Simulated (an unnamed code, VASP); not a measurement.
# Cross-check of MoSe2 (MoSe2 monolayer) between VASP and the unnamed code, part 2 of 2

One calculation is typed for both programs; each brings its own data sets and cutoff. How far apart do they land?

VASP 6.6.1 and the unnamed code.

So far: The structure; VASP: G0W0 gap, PBE.

In doubt: GW ran without a cut-off Coulomb interaction for the vacuum, so the values of those runs are not to be relied on.

## Step 3: unnamed code: G0W0 gap, PBE

Level of this step: the unnamed code beside VASP: G0W0 on Kohn-Sham DFT, plane waves, PBE, G0W0 (unnamed code).

The unnamed code runs on its default PAW (the set named soft_2) files.

The same cell, functional and mesh now go to the unnamed code, which takes its cutoff from its data sets.

Input file input.yaml:

```yaml
crystal:
  lattice:
    - [3.32, 0.0, 0.0]
    - [-1.66, 2.8752043406, 0.0]
    - [0.0, 0.0, 11.0]
  atoms:
    - { symbol: Mo, position: [0.3333333333, 0.6666666667, 0.5] }
    - { symbol: Se, position: [0.6666666667, 0.3333333333, 0.651897711] }
    - { symbol: Se, position: [0.6666666667, 0.3333333333, 0.348102289] }
hamiltonian:
  xc: pbe
  pseudopotentials: { kind: paw }
kpoints:
  mp_grid: { grid: [9, 9, 1] }
scf:
  occupations: { method: fixed }
gw:
  n_empty_bands: 195
  ecut_chi: 90.0
  qp_bands: [v2, c2]
  qp_kpoints: band_edges
  screening: { model: contour_deformation }
```

Launch:

```sh
dft run input.yaml --threads 4 --pin off --max-ram 9216MiB --backend cpu --events-out ev --progress --plain --runs-dir out
```

Numbers of over 12 decimals in the logs are rounded to 6 here.

Output:

```text
Engine: dft, aarch64-unknown-linux-gnu
Pseudopotentials: kind: paw
Pseudopotential: Mo, paw, valence charge 14, recommended cutoff 420 eV (normal), Mo.paw
Pseudopotential: Se, paw, valence charge 16, recommended cutoff 420 eV (normal), Se.paw
Functional definition: PBE
  parameter kappa = 0.804
  parameter beta = 0.066725
  exchange = pbe_x(kappa = kappa, mu = beta*pi^2/3)
  correlation = pbe_c(beta = beta)
Crystal: 3 atoms, lattice volume = 105.002 Å³
Basis set: ecut = 420 eV, 2089 PW (Γ)
Bands: 28, of which v1, the nominal top of the filled ones, is band 23 counted from 1 (22 counted from 0)
Symmetry: 12 space group operations
Space group: P-6m2 (ITA 187), of the structure as read, at distance tolerance 4.7e-5 Å
k-points: 12 of 81 (time reversal used)
Non-local potential: Mo, projectors of the file, l = 0: 3, l = 1: 2, l = 2: 2, l = 3: 1
Non-local potential: Se, projectors of the file, l = 0: 2, l = 1: 2, l = 2: 3, l = 3: 1
PAW form: soft (Blöchl's): semilocal exchange-correlation on the pseudo side does not see the compensation charge
PAW one-centre angular grid: Mo, 590 points (default); XC on 64 Gauss nodes
PAW one-centre angular grid: Se, 590 points (default); XC on 64 Gauss nodes
Initial density: superposition of atomic densities (neutral atoms: chi_scale 0, normalization atom), corrected by the library's trained network
Initial wavefunctions: pseudopotential atomic-orbital guess
Functional: x = pbe(κ = 0.804, μ = 0.219515), c = pbe(β = 0.066725)
SCF iter   1: F=—  HF=-15896.218371 eV  |F-HF|=—  |Δ(HF+E_count)|=         —  Δρ=3.72e-3  dr2=5.49e-3  ethr=1.77e-3  ⟨swp⟩=5.0  Hψ=1210  notcnv=0  defer=29
preconditioner: auto → Resta (q_TF=auto, 2.378 Å⁻¹)  ε∞=4.5  [insulator: Δε(μ)=1.458 eV  Ē_g=8.246 eV  n_scr=26 (ndim 8)  ℏωp=15.4 eV  f_vac=0.425  ε∞_Penn≈4.5  vacuum switching on, ρ_ref=4.9e-3 e/Å³]
SCF iter   2: F=—  HF=-15896.222904 eV  |F-HF|=—  |Δ(HF+E_count)|=   4.53e-3  Δρ=2.14e-3  dr2=1.79e-3  ethr=1.19e-5  ⟨swp⟩=2.8  Hψ=617  notcnv=0  defer=36
SCF iter   3: F=—  HF=-15896.224840 eV  |F-HF|=—  |Δ(HF+E_count)|=   1.94e-3  Δρ=1.08e-3  dr2=9.63e-4  ethr=3.88e-6  ⟨swp⟩=2.0  Hψ=436  notcnv=0  defer=36
SCF iter   4: F=—  HF=-15896.225251 eV  |F-HF|=—  |Δ(HF+E_count)|=   4.10e-4  Δρ=9.65e-5  dr2=9.31e-6  ethr=2.09e-6  ⟨swp⟩=2.0  Hψ=431  notcnv=0  defer=36
SCF iter   5: F=—  HF=-15896.225254 eV  |F-HF|=—  |Δ(HF+E_count)|=   3.59e-6  Δρ=3.05e-5  dr2=7.14e-7  ethr=2.02e-8  ⟨swp⟩=2.0  Hψ=600  notcnv=0  defer=18
SCF iter   6: F=-15896.225255 eV  HF=-15896.225255 eV  |F-HF|=5.84e-8  |Δ(HF+E_count)|=   3.00e-7  Δρ=7.82e-6  dr2=4.35e-8  ethr=2.17e-10  ⟨swp⟩=10.8  Hψ=1366  notcnv=0
SCF 1 converged in 6 iterations: F = -15896.225255 eV  dr2 = 4.35e-8
  greatest PAW one-centre occupation: 1.000 electrons in one spin orbital (limit 2), on the Se atom at site 1 (counted from 0), in its partial waves of l = 2
NSCF: frozen V_eff on 12 k-points
G₀W₀ screening: q 1/12
G₀W₀ screening: q 2/12 (q-point 7)
G₀W₀ screening: q 3/12 (q-point 8)
G₀W₀ screening: q 4/12 (q-point 11)
G₀W₀ screening: q 5/12 (q-point 2)
G₀W₀ screening: q 6/12 (q-point 3)
G₀W₀ screening: q 7/12 (q-point 4)
G₀W₀ screening: q 8/12 (q-point 5)
G₀W₀ screening: q 9/12 (q-point 6)
G₀W₀ screening: q 10/12 (q-point 9)
G₀W₀ screening: q 11/12 (q-point 10)
G₀W₀ screening: q 12/12
G₀W₀ self-energy: k 1/12
G₀W₀ self-energy: k 2/12
G₀W₀ self-energy: k 3/12
G₀W₀ self-energy: k 4/12
G₀W₀ self-energy: k 5/12
G₀W₀ self-energy: k 6/12
G₀W₀ self-energy: k 7/12
G₀W₀ self-energy: k 8/12
G₀W₀ self-energy: k 9/12
G₀W₀ self-energy: k 10/12
G₀W₀ self-energy: k 11/12
G₀W₀ self-energy: k 12/12
NSCF: frozen V_eff on 1 k-points
NSCF: frozen V_eff on 1 k-points
[...]
SCF converged after 6 iterations
Free energy (F): -15896.225255 eV
Harris-Foulkes:  -15896.225255 eV  (|F-HF|=5.84e-8)
Internal energy: -15896.225255 eV  (E = F + TS)
E sigma→0 (E₀):  -15896.225255 eV
Fermi energy:    4.702877 eV
--- Per-component energies (eV) ---
  E_band       = -1150.304390
  E_kinetic    = 677.955798
  E_local      = -15803.812139  (includes V_loc(G=0)·N_el)
  E_nonlocal   = -1047.956489
  E_hartree    = 7577.881779
  E_xc         = -392.136903
  E_vxc        = -425.682618  (∫ρ·V_xc dr)
  E_paw        = -7024.171677  (= ΣΔE_a)
  E_vpaw       = 293.416439  (= ΣTr[D̂ρ^β])
  E_aug_tail   = -0.001123  (compensation charges beyond the density's cutoff)
  E_ewald      = 116.015500
  E_smearing   = -0.000000  (= −TS)
  E_closure    = 0.000000  (closes the sum)
  Σ components = -15896.225255   (vs F -15896.225255, Δ=0.00e0)
--- Band table (eV; the first three rows and the last of 12) ---
  k-point 0: bands = [... 19 lower, 2.8844, 3.5549, 3.5549, 4.4365, 7.5258, 7.5258, 7.7563, 7.7563, ... 1 higher]
  k-point 1: bands = [... 19 lower, 2.7467, 3.2954, 3.7414, 4.3756, 7.1148, 7.1347, 7.5172, 7.7638, ... 1 higher]
  k-point 2: bands = [... 19 lower, 2.7595, 3.1750, 3.4877, 4.0390, 6.5384, 7.0369, 7.1036, 8.2075, ... 1 higher]
  k-point 11: bands = [... 19 lower, 1.3217, 1.7910, 2.5932, 4.7029, 6.1535, 7.2791, 7.7364, 9.0231, ... 1 higher]
--- G₀W₀: contour deformation, 7 samples at zero and on the imaginary axis and 1 off it, 81 q-points, 195 empty bands' worth ---
  eigenvalues of the whole cell's RPA ε∞ on this k-mesh (on a slab, of 1 + 4πα/V) = 1.9717, 9.9170, 9.9170; static W/v taken at q = 0 is 0.809608
  bands read: the sum over 218 bands ends inside a degenerate multiplet in 1 slot, whose members it reads at an even weight; the widest, k=0: bands 218 to 219 (counted from 1) at 1/2 each
  gw.qp_kpoints: band_edges: 12 of 12 stored k-points solved, in 1 pass; an edge of the gap read off the rows below is read off those points alone
    ik  band        ε_KS         Σx   Σc(E_QP)       V_xc       Z   E_QP_lin       E_QP  E_QP is
     0    22      3.5549   -20.0038     1.2244   -18.7683  0.7208     3.5437     3.5437  root
     0    23      4.4365   -18.3942     0.8771   -17.4909  0.7144     4.4102     4.4102  root
     0    24      7.5258   -13.7780    -3.9070   -18.1678  0.7196     8.0168     8.0085  root
     0    25      7.5258   -13.7780    -3.9070   -18.1678  0.7196     8.0168     8.0085  root
     1    22      3.7414   -18.0948     1.5929   -16.2179  0.7317     3.4554     3.4574  root
     1    23      4.3756   -18.6928     0.8948   -17.7900  0.7133     4.3677     4.3677  root
     1    24      7.1148   -13.0200    -3.8462   -17.2868  0.7159     7.5416     7.5353  root
     1    25      7.1347   -13.8246    -3.9036   -18.2630  0.7280     7.6778     7.6695  root
     2    22      3.4877   -17.2683     1.9859   -14.8526  0.7291     3.0524     3.0580  root
     2    23      4.0390   -19.0298     1.0516   -17.9920  0.7084     4.0528     4.0528  root
     2    24      6.5384   -13.0898    -3.7906   -17.3351  0.7205     6.9991     6.9931  root
     2    25      7.0369   -14.3580    -3.8477   -18.6779  0.7090     7.5168     7.5090  root
     3    22      3.6769   -18.9831     1.6578   -17.1442  0.7197     3.4950     3.4959  root
     3    23      3.7265   -18.4353     1.1947   -17.2076  0.7065     3.6935     3.6936  root
     3    24      6.6211   -14.0597    -4.0749   -18.6644  0.7088     7.1600     7.1509  root
     3    25      6.6771   -15.2804    -3.9305   -19.7745  0.7077     7.2506     7.2407  root
     4    22      3.9370   -17.6341     1.1363   -16.3586  0.7204     3.7972     3.7977  root
     4    23      3.9897   -18.2912     1.6246   -16.3905  0.7317     3.7118     3.7137  root
     4    24      6.5710   -16.3341    -4.1728   -21.1708  0.7003     7.2490     7.2349  root
     4    25      6.9180   -15.2399    -4.4845   -20.3248  0.6921     7.5330     7.5184  root
     5    22      3.8578   -17.6982     1.7507   -15.5764  0.7356     3.4833     3.4868  root
     5    23      4.1763   -19.1122     0.9922   -18.1387  0.7098     4.1949     4.1949  root
     5    24      6.6089   -12.9518    -3.7156   -17.1016  0.7227     7.0485     7.0430  root
     5    25      6.8709   -13.9745    -3.9957   -18.5621  0.7311     7.4721     7.4626  root
[...]
10    22      2.8328   -18.8440     2.3275   -16.2055  0.7042     2.5178     2.5218  root
    10    23      4.4617   -18.7879     0.6066   -18.2231  0.7148     4.5035     4.5035  root
    10    24      6.4367   -15.9081    -3.8663   -20.3725  0.7041     7.0453     7.0347  root
    10    25      7.3333   -15.1579    -4.6573   -20.3842  0.6858     7.9215     7.9024  root
    11    22      2.5932   -19.4974     2.4482   -16.7955  0.6908     2.3368     2.3395  root
    11    23      4.7029   -18.8413     0.2973   -18.6326  0.7155     4.7913     4.7914  root
    11    24      6.1535   -16.0839    -3.6055   -20.2882  0.7095     6.7612     6.7522  root
    11    25      7.2791   -13.0394    -4.2488   -17.8473  0.7221     7.8479     7.8382  root
```

The job ended after 3 min (4 threads of Arm Neoverse N1, shared host; peak memory 0.99 GiB).

In the SCF lines HF is the Harris–Foulkes energy and dr2 the Hartree energy of the density residual, in eV; the loop may stop once dr2 is under the threshold and the program's other checks hold. Hψ counts applications of the Hamiltonian.

## Step 4: Differences

Known differences besides the PAW data sets themselves: the two programs' PAW sets differ in cores and partial waves, which matters most in GW; the data sets hold 46 valence electrons in the unnamed code (default PAW (the set named soft_2) files) and 26 in VASP; the cutoff is 420 eV in the unnamed code and 370 eV in VASP; the unnamed code integrates over frequency by contour deformation, VASP on a grid of NOMEGA points. Total energies have different zeros and are not compared.

Compared:

| quantity | unnamed code | VASP | difference |
| --- | --- | --- | --- |
| G0W0 gap on the mesh (eV) | 1.97 | 2.11 | -0.14 |
| PBE gap under it (eV) | 1.45 | 1.45 | 0.00 |

## Step 5: Outcome

```yaml
difference_in_g0w0_gap_on_the_mesh_g0w0_gap_pbe: -0.14 eV
```

The difference in G0W0 gap on the mesh is -0.14 eV (G0W0 gap, PBE), at about the 0.15 eV picked in this series as the mark of a large difference. How closely two codes agree says nothing of how well the functional describes the real material.

## Correction: the frequency grid was too coarse

The run discussed here is shown in an earlier part, not in this one.

One thing was left open. The log of VASP's G0W0 run says:

```text
 -----------------------------------------------------------------------------
|                                                                             |
|           W    W    AA    RRRRR   N    N  II  N    N   GGGG   !!!           |
|           W    W   A  A   R    R  NN   N  II  NN   N  G    G  !!!           |
|           W    W  A    A  R    R  N N  N  II  N N  N  G       !!!           |
|           W WW W  AAAAAA  RRRRR   N  N N  II  N  N N  G  GGG   !            |
|           WW  WW  A    A  R   R   N   NN  II  N   NN  G    G                |
|           W    W  A    A  R    R  N    N  II  N    N   GGGG   !!!           |
|                                                                             |
|     Automatic setting of frequency mesh for GW failed. Frequency mesh       |
|     properly not suitable for determining QP energies. Consider             |
|     increasing number of kpoints.                                           |
|                                                                             |
 -----------------------------------------------------------------------------
```

With NOMEGA = 48 and the range left to VASP, the grid reaches 175 eV, and near 10 eV its points lie 0.75 eV apart. Its first step, 0.89 eV, is too large beside a starting gap of 1.45 eV. The warning suggests more k points, but the grid itself can be refined on the same mesh. Unless CSHIFT is set, fewer frequencies also mean a wider broadening of the response, and a wide broadening shifts the quasiparticle levels.

The rerun takes more frequencies, sets the end of the grid's dense part (OMEGAMAX), and fixes CSHIFT so that grid and broadening can be tested one at a time. After a fresh ground state and empty bands, the GW step runs with these changes:

```diff
-NOMEGA = 48
+NOMEGA = 384
+MAXMEM = 1400
+OMEGAMAX = 30
+CSHIFT = 0.2
```

MAXMEM only caps each rank's memory. The series that tests it:

| run | NOMEGA | OMEGAMAX (eV) | CSHIFT (eV) | spacing near 10 eV (eV) | grid warning | gap (eV) |
| --- | --- | --- | --- | --- | --- | --- |
| first run | 48 | default | default | 0.75 | yes | 2.113 |
| the same again | 48 | default | default | 0.75 | yes | 2.113 |
| test | 192 | 30 | 0.4 | 0.29 | no | 1.982 |
| test | 192 | 30 | 0.2 | 0.29 | no | 1.977 |
| rerun | 384 | 30 | 0.2 | 0.15 | no | 1.976 |

Doubling the grid from 192 to 384 points moves the gap by 1 meV, and the warning is gone. Halving the broadening from 0.4 to 0.2 eV moves it by 5 meV. The rerun is thus converged in the frequency integration to about 0.02 eV. The first run was on 8 MPI ranks of AMD EPYC 9R45 (Zen 5), shared host. The new runs used another build of VASP 6.6.1, on 8 MPI ranks of AMD EPYC (Zen 4) in a virtual machine, shared host.

The quasiparticle gap on this mesh is 1.98 eV, not 2.11 eV: the first grid put it 0.14 eV (7 %) too high. The GW correction to the starting gap is +0.53 eV in place of +0.66 eV. Any other number that rests on VASP's first quasiparticle levels is still that of the coarse grid. The reruns keep the bands, response cutoff and k mesh of the first, so they say nothing about convergence in those.

Beside the unnamed code, whose run is unchanged:

| quantity (eV) | unnamed code | VASP, first | VASP, rerun | difference, first | difference, rerun |
| --- | --- | --- | --- | --- | --- |
| G0W0 gap | 1.97 | 2.11 | 1.98 | -0.14 | -0.01 |

The two programs' G0W0 gaps were 0.14 eV apart, and now are 0.01 eV apart. Most of the first difference came from VASP's frequency grid.

[Lines on the potential files, build, host, timing and source positions are cut from VASP's logs without a mark.]

[Logs are printed without paths, hosts, clocks, repeated set-up lines and the standing remarks that a program may print on its own settings, such as how far it seeks lower states.]

[Hosts, paths, dates, database ids (printed as entryN), source tags and the programs' standing remarks are cut or masked in the printed files.]
